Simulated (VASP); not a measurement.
# BaTiO3: excitons from the Bethe-Salpeter equation, part 2 of 4

What does the electron-hole attraction do to the spectrum of BaTiO3? The cell has space group R3m. The start is a cell from a database of measured crystal structures.

VASP 6.6.1, plane waves and PAW; the level of theory is named at each step.

So far. Step 2 (Ground state): The cell has a gap of 2.79 eV on mesh and path. Spin-orbit coupling is left out, which can shift or reorder these edges. Forces of up to 0.14 eV/Å remain in these settings.

**3. Empty bands**

Level of this step: r2SCAN, no spin polarisation; plane waves and PAW (Ba_sv_GW, Ti_sv_GW, O_GW) (VASP).

The next step needs empty bands that the ground-state run didn't converge, so the Hamiltonian is diagonalised exactly for NBANDS bands, in a single step. LOPTICS writes the k-derivatives of the orbitals (WAVEDER), which give the long-wavelength limit of the screening.

Contents of INCAR:

```
SYSTEM = BaTiO3
PREC = Accurate
ENCUT = 440
ISMEAR = 0
SIGMA = 0.01
LREAL = .FALSE.
METAGGA = R2SCAN
LASPH = .TRUE.
NBANDS = 152
ALGO = Exact
NELM = 1
LWAVE = .TRUE.
LCHARG = .FALSE.
LOPTICS = .TRUE.
NEDOS = 1000
CSHIFT = 0.1
```

Contents of POSCAR:

```
BaTiO3
1.0
    2.8273666084      1.6323808724      2.3183934932
   -2.8273666084      1.6323808724      2.3183934932
    0.0000000000     -3.2647617449      2.3183934932
Ba Ti O
1 1 3
Direct
    0.0000000000      0.0000000000      0.0000000000
    0.4845000000      0.4845000000      0.4845000000
    0.5086000000      0.5086000000      0.0175000000
    0.0175000000      0.5086000000      0.5086000000
    0.5086000000      0.0175000000      0.5086000000
```

Contents of KPOINTS:

```
Automatic mesh
0
Gamma
6 6 6
0 0 0
```

PAW data sets: Ba_sv_GW, Ti_sv_GW and O_GW (PBE family, release 64).

Command:

```
$ mpirun -np 8 vasp_std
```

Log:

```text
[banner, memory and clock lines left out]
running    8 mpi-ranks, on    1 nodes
 distrk:  each k-point on    8 cores,    1 groups
 distr:  one band on    1 cores,    8 groups

 POSCAR found type information on POSCAR BaTiO
 POSCAR found :  3 types and       5 ions
 [... a notice as in an earlier step ...]

 [... a notice as in an earlier step ...]

 LDA part: xc-table for (None), standard interpolation
 found WAVECAR, reading the header
  number of bands has changed, file:    26 present:   152
  trying to continue reading WAVECAR, but it might fail
 POSCAR, INCAR and KPOINTS ok, starting setup
 FFT: planning ... GRIDC
 FFT: planning ... GRID_SOFT
 FFT: planning ... GRID
 reading WAVECAR
 random initialization beyond band           26
 the WAVECAR file was read successfully
 initial charge from wavefunction
 entering main loop
       N       E                     dE             d eps       ncg     rms          rms(c)
DIA:   1    -0.780746997477E+02   -0.78075E+02    0.00000E+00     0   0.000E+00
   1 F= -.78074700E+02 E0= -.78074700E+02  d E =-.177161E-23
 writing wavefunctions
 optical routines
 imaginary and real dielectric function
 direction            1
 direction            2
 direction            3
```

Elapsed: 29 s, on 8 MPI ranks of Intel Xeon 6975P-C (Granite Rapids), shared host; peak memory 2.7 GiB; 3.7 min of CPU time.

OUTCAR, selected parts (step 3):

```text
The static configuration has the point symmetry C_3v.

 Found     32 irreducible k-points:

   k-points           NKPTS =     32   k-points in BZ     NKDIM =     32   number of bands    NBANDS=    152

   NELECT =      40.0000    total number of electrons

 E-fermi :   5.0880

 k-point     1 :       0.0000    0.0000    0.0000
  band No.  band energies     occupation
    ...
     16       3.6774      2.00000
     17       3.9066      2.00000
     18       4.5326      2.00000
     19       4.6464      2.00000
     20       4.6464      2.00000
     21       7.8141      0.00000
     22       7.8141      0.00000
     23       7.9507      0.00000
     24       9.8798      0.00000
     25       9.8798      0.00000
    ...

 k-point     2 :       0.1667    0.0000   -0.0000
  band No.  band energies     occupation
    ...
     16       3.4518      2.00000
     17       3.7551      2.00000
     18       4.1137      2.00000
     19       4.5230      2.00000
     20       4.5564      2.00000
     21       7.8582      0.00000
     22       8.1704      0.00000
     23       8.2045      0.00000
     24       9.8769      0.00000
     25      10.5220      0.00000
    ...

  Total       -0.5218344     -0.5218344     -0.5334406      0.0000000      0.0000000     -0.0000000
  in kB      -13.0227061    -13.0227061    -13.3123473      0.0000000      0.0000000     -0.0000000
  external PRESSURE =     -13.1192532 kB  Pullay stress =       0.0000000 kB

 POSITION                                       TOTAL-FORCE (eV/Angst)
 -----------------------------------------------------------------------------------
      0.00000      0.00000      0.00000        -0.000000      0.000000     -0.135677
      0.00000     -0.00000      3.36978        -0.000000     -0.000000      0.094372
      0.00000      1.60332      2.39884        -0.000000      0.030610      0.013768
     -1.38852     -0.80166      2.39884        -0.026509     -0.015305      0.013768
      1.38852     -0.80166      2.39884         0.026509     -0.015305      0.013768
 -----------------------------------------------------------------------------------
    total drift:                               -0.000000     -0.000001      0.000782

  FREE ENERGIE OF THE ION-ELECTRON SYSTEM (eV)
  ---------------------------------------------------
  free  energy   TOTEN  =       -78.0746997477 eV

  energy  without entropy=      -78.0746997477  energy(sigma->0) =      -78.07469975

 plasma frequency squared (from intraband transitions) (eV^2)
  --------------------------------------------------------------------------------------
       0.000       0.000       0.000
       0.000       0.000      -0.000
       0.000      -0.000       0.000

[... 7 parts as in an earlier step ...]

[... 5 further parts left out ...]
```

The gap is read on the k-mesh alone, so it is an upper bound where the band edges lie off the mesh.

This step gave:

```yaml
gap_on_the_k_mesh: 2.792 eV
least_direct_gap_on_the_k_mesh: 3.168 eV
```

WAVECAR now holds 152 bands for 40 electrons. Its independent-particle dielectric tensor has xx, yy, zz = 5.6, 5.6, 5.3 on this mesh, which isn't tested for convergence in mesh or bands and lacks local fields.

**4. G0W0**

This step: G0W0 on r2SCAN, no spin polarisation; plane waves and PAW (Ba_sv_GW, Ti_sv_GW, O_GW) (VASP 6.6.1).

One pass of GW corrects the levels to first order, with G and W from the starting orbitals. LWAVE keeps the quasiparticle levels in WAVECAR, and the W files hold the screened interaction for the next step.

Contents of INCAR:

```
SYSTEM = BaTiO3
PREC = Accurate
ENCUT = 440
ISMEAR = 0
SIGMA = 0.01
LREAL = .FALSE.
METAGGA = R2SCAN
LASPH = .TRUE.
NBANDS = 152
ALGO = EVGW0
NELMGW = 1
ENCUTGW = 100
NOMEGA = 48
PRECFOCK = Fast
NBANDSGW = 32
LWAVE = .TRUE.
LCHARG = .FALSE.
```

POSCAR is that of step 3.

KPOINTS is that of step 3.

Command:

```
$ mpirun -np 8 vasp_std
```

Log:

```text
[banner, memory and clock lines left out]
running    8 mpi-ranks, on    1 nodes
 distrk:  each k-point on    8 cores,    1 groups
 distr:  one band on    1 cores,    8 groups

 POSCAR found type information on POSCAR BaTiO
 POSCAR found :  3 types and       5 ions
 [... a notice as in an earlier step ...]

 [... a notice as in an earlier step ...]

|                                                                             |
|           W    W    AA    RRRRR   N    N  II  N    N   GGGG   !!!           |
|           W    W   A  A   R    R  NN   N  II  NN   N  G    G  !!!           |
|           W    W  A    A  R    R  N N  N  II  N N  N  G       !!!           |
|           W WW W  AAAAAA  RRRRR   N  N N  II  N  N N  G  GGG   !            |
|           WW  WW  A    A  R   R   N   NN  II  N   NN  G    G                |
|           W    W  A    A  R    R  N    N  II  N    N   GGGG   !!!           |
|                                                                             |
|     The default for ENCUTGWSOFT is different in this version of VASP.       |
|     please manually set ENCUTGWSOFT =100 in the INCAR file.                 |
|                                                                             |

 LDA part: xc-table for (None), standard interpolation
 found WAVECAR, reading the header
 POSCAR, INCAR and KPOINTS ok, starting setup
 FFT: planning ... GRIDC
 FFT: planning ... GRID_SOFT
 FFT: planning ... GRID
 reading WAVECAR
 the WAVECAR file was read successfully
 initial charge from wavefunction
 available memory per node:     65.41 GB, setting MAXMEM to     66981

 The Fermi energy was updated, please check that it is located mid-gap
 values below the HOMO (VB) or above the LUMO (CB) will cause erroneous energies
 E-fermi :   6.4178

 calculate exact exchange contribution
 the WAVEDER file was read successfully
energies w=
    0.000    0.000    1.164    0.000    2.323    0.000    3.473    0.000
    4.610    0.000    5.730    0.000    6.832    0.000    7.914    0.000
    8.975    0.000   10.018    0.000   11.041    0.000   12.048    0.000
   13.040    0.000   14.021    0.000   14.993    0.000   15.960    0.000
   16.925    0.000   17.893    0.000   18.867    0.000   19.853    0.000
   20.855    0.000   21.879    0.000   22.931    0.000   24.018    0.000
   25.147    0.000   26.328    0.000   27.571    0.000   28.887    0.000
   30.291    0.000   31.801    0.000   33.436    0.000   35.222    0.000
   37.191    0.000   39.383    0.000   41.850    0.000   44.657    0.000
   47.894    0.000   51.679    0.000   56.180    0.000   61.631    0.000
   68.383    0.000   76.973    0.000   88.273    0.000  103.798    0.000
  126.423    0.000  162.371    0.000  228.064    0.000  385.582    0.000
 responsefunction array rank=     152
 LDA part: xc-table for (None), standard interpolation

 min. memory requirement per mpi rank    583.8 MB, per node   4670.7 MB

 allocating   6 responsefunctions rank=   152
 shmem allocating  48 responsefunctions rank=   152
 response function shared by NCSHMEM nodes    1
 Doing            6  frequencies on each core in blocks of           48
NQ=   1    0.0000    0.0000    0.0000,
|.........|.........|.........|.........|.........|.........|.........|.........
 performed       1451000 updates of chi_q(r,r)
[... 12 lines left out ...]
 total number of BLAS operations       1503.41 Gflops
NQ=   5    0.1667    0.1667   -0.0000,
|.........|.........|.........|.........|.........|.........|.........|.........
 performed      10972000 updates of chi_q(r,r)
 total number of BLAS operations       1953.04 Gflops
NQ=   6    0.3333    0.1667    0.0000,
|.........|.........|.........|.........|.........|.........|.........|.........
 performed      14213000 updates of chi_q(r,r)
 total number of BLAS operations       2490.80 Gflops
NQ=   7    0.5000    0.1667   -0.0000,
|.........|.........|.........|.........|.........|.........|.........|.........
 performed      17454000 updates of chi_q(r,r)
 total number of BLAS operations       3043.61 Gflops
NQ=   8   -0.3333    0.1667    0.0000,
|.........|.........|.........|.........|.........|.........|.........|.........
 performed      20695000 updates of chi_q(r,r)
 total number of BLAS operations       3581.37 Gflops
NQ=   9   -0.1667    0.1667    0.0000,
|.........|.........|.........|.........|.........|.........|.........|.........
 performed      23353000 updates of chi_q(r,r)
 total number of BLAS operations       4053.46 Gflops
NQ=  10    0.3333    0.3333    0.0000,
|.........|.........|.........|.........|.........|.........|.........|.........
 performed      25884000 updates of chi_q(r,r)
 total number of BLAS operations       4450.41 Gflops
NQ=  11    0.5000    0.3333    0.0000,
|.........|.........|.........|.........|.........|.........|.........|.........
 performed      29125000 updates of chi_q(r,r)
 total number of BLAS operations       4995.67 Gflops
NQ=  12   -0.3333    0.3333    0.0000,
|.........|.........|.........|.........|.........|.........|.........|.........
 performed      31783000 updates of chi_q(r,r)
 total number of BLAS operations       5412.45 Gflops
NQ=  13    0.5000    0.5000    0.0000,
|.........|.........|.........|.........|.........|.........|.........|.........
 performed      33711000 updates of chi_q(r,r)
 total number of BLAS operations       5768.89 Gflops
NQ=  14    0.1667    0.1667    0.1667,
|.........|.........|.........|.........|.........|.........|.........|.........
 performed      35396000 updates of chi_q(r,r)
 total number of BLAS operations       6040.74 Gflops
NQ=  15    0.3333    0.1667    0.1667,
|.........|.........|.........|.........|.........|.........|.........|.........
 performed      37927000 updates of chi_q(r,r)
 total number of BLAS operations       6460.70 Gflops
NQ=  16    0.5000    0.1667    0.1667,
|.........|.........|.........|.........|.........|.........|.........|.........
 performed      40458000 updates of chi_q(r,r)
 total number of BLAS operations       6880.66 Gflops
NQ=  17   -0.3333    0.1667    0.1667,
|.........|.........|.........|.........|.........|.........|.........|.........
 performed      42989000 updates of chi_q(r,r)
 total number of BLAS operations       7300.62 Gflops
NQ=  18   -0.1667    0.1667    0.1667,
|.........|.........|.........|.........|.........|.........|.........|.........
 performed      45520000 updates of chi_q(r,r)
 total number of BLAS operations       7709.00 Gflops
NQ=  19    0.3333    0.3333    0.1667,
|.........|.........|.........|.........|.........|.........|.........|.........
 performed      48051000 updates of chi_q(r,r)
 total number of BLAS operations       8158.63 Gflops
NQ=  20    0.5000    0.3333    0.1667,
|.........|.........|.........|.........|.........|.........|.........|.........
 performed      51292000 updates of chi_q(r,r)
 total number of BLAS operations       8696.39 Gflops
NQ=  21   -0.3333    0.3333    0.1667,
|.........|.........|.........|.........|.........|.........|.........|.........
 performed      54533000 updates of chi_q(r,r)
 total number of BLAS operations       9272.15 Gflops
NQ=  22   -0.1667    0.3333    0.1667,
|.........|.........|.........|.........|.........|.........|.........|.........
 performed      57774000 updates of chi_q(r,r)
 total number of BLAS operations       9809.91 Gflops
NQ=  23    0.5000    0.5000    0.1667,
|.........|.........|.........|.........|.........|.........|.........|.........
 performed      60305000 updates of chi_q(r,r)
 total number of BLAS operations      10277.83 Gflops
NQ=  24   -0.3333    0.5000    0.1667,
|.........|.........|.........|.........|.........|.........|.........|.........
 performed      63546000 updates of chi_q(r,r)
 total number of BLAS operations      10815.59 Gflops
NQ=  25   -0.1667    0.5000    0.1667,
|.........|.........|.........|.........|.........|.........|.........|.........
 performed      66320000 updates of chi_q(r,r)
 total number of BLAS operations      11275.89 Gflops
NQ=  26   -0.3333   -0.3333    0.1667,
|.........|.........|.........|.........|.........|.........|.........|.........
 performed      68851000 updates of chi_q(r,r)
 total number of BLAS operations      11725.52 Gflops
NQ=  27    0.3333    0.3333    0.3333,
|.........|.........|.........|.........|.........|.........|.........|.........
 performed      70536000 updates of chi_q(r,r)
 total number of BLAS operations      12008.98 Gflops
NQ=  28    0.5000    0.3333    0.3333,
|.........|.........|.........|.........|.........|.........|.........|.........
 performed      73067000 updates of chi_q(r,r)
 total number of BLAS operations      12440.69 Gflops
NQ=  29   -0.3333    0.3333    0.3333,
|.........|.........|.........|.........|.........|.........|.........|.........
 performed      75598000 updates of chi_q(r,r)
 total number of BLAS operations      12872.39 Gflops
NQ=  30    0.5000    0.5000    0.3333,
|.........|.........|.........|.........|.........|.........|.........|.........
 performed      78129000 updates of chi_q(r,r)
 total number of BLAS operations      13316.01 Gflops
NQ=  31   -0.3333    0.5000    0.3333,
|.........|.........|.........|.........|.........|.........|.........|.........
 performed      80903000 updates of chi_q(r,r)
 total number of BLAS operations      13789.19 Gflops
NQ=  32    0.5000    0.5000    0.5000,
|.........|.........|.........|.........|.........|.........|.........|.........
 performed      82354000 updates of chi_q(r,r)
 total number of BLAS operations      14004.00 Gflops
 resolving degeneracies of screened two electron integrals

 calculate QP shifts <psi_nk| G(iteration)W_0 |psi_nk>: iteration 1
 writing wavefunctions
 entering main loop
```

Run time: 12 min. Hardware: 8 MPI ranks; peak memory 4.1 GiB; 1.6 h of CPU time.

Parts of OUTCAR (step 4):

```text
The static configuration has the point symmetry C_3v.

 Found     32 irreducible k-points:

   k-points           NKPTS =     32   k-points in BZ     NKDIM =    216   number of bands    NBANDS=    152

   NELECT =      40.0000    total number of electrons

 E-fermi :   6.4178

 QP shifts <psi_nk| G(iteration)W_0 |psi_nk>: iteration 1
 for sc-GW calculations column KS-energies equals QP-energies in previous step
 and V_xc(KS)=  KS-energies - (<T + V_ion + V_H > + <T+V_H+V_ion>^1  + <V_x>^1)
 k-point   1 :       0.0000    0.0000    0.0000
  band No.  KS-energies  QP-energies   sigma(KS)   V_xc(KS)     V^pw_x(r,r')   Z            occupation Imag(sigma)
    ...
     17       3.9066       3.7868     -19.1841     -19.0219     -23.8667       0.7381       2.0000       0.4134
     18       4.5326       4.5330     -19.9551     -19.9556     -23.9336       0.7491       2.0000       0.3272
     19       4.6464       4.6732     -20.2904     -20.3260     -24.5197       0.7512       2.0000       0.3335
     20       4.6464       4.6732     -20.2904     -20.3260     -24.5197       0.7512       2.0000       0.3335
     21       7.8141       9.2580     -16.3295     -18.2488     -11.0292       0.7523       0.0000      -0.3474
     22       7.8141       9.2580     -16.3295     -18.2488     -11.0292       0.7523       0.0000      -0.3474
     23       7.9507       9.3865     -16.5637     -18.4819     -11.4164       0.7485       0.0000      -0.3461
     24       9.8798      11.7025     -18.7522     -21.2124     -13.3679       0.7409       0.0000      -0.3740
    ...

 k-point   2 :       0.1667    0.0000   -0.0000
  band No.  KS-energies  QP-energies   sigma(KS)   V_xc(KS)     V^pw_x(r,r')   Z            occupation Imag(sigma)
    ...
     17       3.7551       3.6095     -18.8625     -18.6653     -23.4769       0.7383       2.0000       0.4203
     18       4.1137       4.0454     -19.6482     -19.5565     -23.9455       0.7447       2.0000       0.3714
     19       4.5230       4.5394     -20.2461     -20.2679     -24.5161       0.7499       2.0000       0.3394
     20       4.5564       4.5592     -20.0610     -20.0648     -24.2464       0.7501       2.0000       0.3349
     21       7.8582       9.3043     -16.4403     -18.3693     -11.1409       0.7496       0.0000      -0.3496
     22       8.1704       9.6555     -16.8557     -18.8606     -11.4764       0.7408       0.0000      -0.3687
     23       8.2045       9.6858     -16.8112     -18.8106     -11.4502       0.7409       0.0000      -0.3689
     24       9.8769      11.6996     -18.7452     -21.2045     -13.3522       0.7411       0.0000      -0.3748
    ...

 k-point   3 :       0.3333    0.0000    0.0000
  band No.  KS-energies  QP-energies   sigma(KS)   V_xc(KS)     V^pw_x(r,r')   Z            occupation Imag(sigma)
    ...
     17       3.4764       3.2875     -18.4160     -18.1612     -22.8889       0.7414       2.0000       0.4306
     18       3.5887       3.4164     -18.8902     -18.6576     -23.4532       0.7413       2.0000       0.4281
     19       4.2257       4.2037     -19.9511     -19.9218     -24.1216       0.7491       2.0000       0.3445
     20       4.2947       4.2915     -20.2336     -20.2293     -24.6152       0.7491       2.0000       0.3513
     21       7.9277       9.3981     -16.6021     -18.5707     -11.2093       0.7469       0.0000      -0.3595
     22       8.8320      10.4054     -17.6684     -19.8249     -12.0182       0.7296       0.0000      -0.4269
     23       8.9333      10.5141     -17.6851     -19.8538     -12.0272       0.7289       0.0000      -0.4316
     24       9.8642      11.6855     -18.7283     -21.1847     -13.3197       0.7415       0.0000      -0.3763
    ...

[... 7 parts as in an earlier step ...]

[... 5 further parts left out ...]
```

Numbers from this step:

| Item | Value |
| --- | --- |
| quasiparticle gap on the mesh | 4.238 eV |
| smallest direct quasiparticle gap on the mesh | 4.585 eV |
| gap of the starting orbitals on the mesh | 2.792 eV |

GW takes the gap from 2.792 to 4.238 eV. Spin-orbit coupling is left out. The value holds for 152 bands, ENCUTGW = 100 eV and this mesh, and isn't shown to be converged in them.

**A fault in the set-up: too few frequencies**

VASP gave no warning about it, but the frequency grid of the run of step 4 is coarse. With NOMEGA = 48 and the range left to VASP, the grid reaches 386 eV, and near 10 eV its points lie 1.04 eV apart. A coarse grid also brings a wide broadening, because the default CSHIFT goes as OMEGAMAX/NOMEGA, and that shifts the quasiparticle levels.

The cure is more frequencies, with the end of the grid's dense part (OMEGAMAX) set by hand. CSHIFT is fixed as well, or the broadening would change with every grid. After a fresh ground state and empty bands, the GW step runs with these changes:

```diff
-NOMEGA = 48
+NOMEGA = 384
+KPAR = 2
+MAXMEM = 1400
+OMEGAMAX = 30
+CSHIFT = 0.2
```

MAXMEM only caps each rank's memory and KPAR shares the k points among the ranks. One finer run alone wouldn't show convergence, so it is part of a series:

| run | NOMEGA | OMEGAMAX (eV) | CSHIFT (eV) | spacing near 10 eV (eV) | gap (eV) | wall time |
| --- | --- | --- | --- | --- | --- | --- |
| first run | 48 | default | default | 1.04 | 4.238 | 12 min |
| the same again | 48 | default | default | 1.04 | 4.239 | 16 min |
| test | 192 | 30 | 0.4 | 0.31 | 4.081 | 17 min |
| test | 192 | 30 | 0.2 | 0.31 | 4.068 | 17 min |
| rerun | 384 | 30 | 0.2 | 0.15 | 4.061 | 17 min |

Doubling the grid from 192 to 384 points moves the gap by 7 meV. Halving the broadening from 0.4 to 0.2 eV moves it by 13 meV. That leaves about 0.02 eV of doubt from the frequency integration. The first run was on 8 MPI ranks of Intel Xeon 6975P-C (Granite Rapids), shared host. The new runs used another build of VASP 6.6.1, on 16 MPI ranks of AMD EPYC (Zen 4) in a virtual machine, shared host.

The quasiparticle gap on this mesh is 4.06 eV, not 4.24 eV: the first grid put it 0.18 eV (4 %) too high. The GW correction to the starting gap is +1.27 eV in place of +1.45 eV. The smallest direct gap goes from 4.58 to 4.41 eV. Any other number above that rests on the quasiparticle levels is still that of the coarse grid. Convergence in the bands, the response cutoff and the k mesh is a separate matter, which this test doesn't settle.

[end of part 2 of 4]

[Lines on the potential files, build, host, timing and source positions are cut from VASP's logs without a mark.]

[Logs are printed without paths, hosts, clocks, repeated set-up lines and the standing remarks that a program may print on its own settings, such as how far it seeks lower states.]

[Hosts, paths, dates, database ids (printed as entryN), source tags and the programs' standing remarks are cut or masked in the printed files.]

[Pressures printed for these runs are not shown converged in the cutoff: they can be off by several GPa and have the wrong sign.]
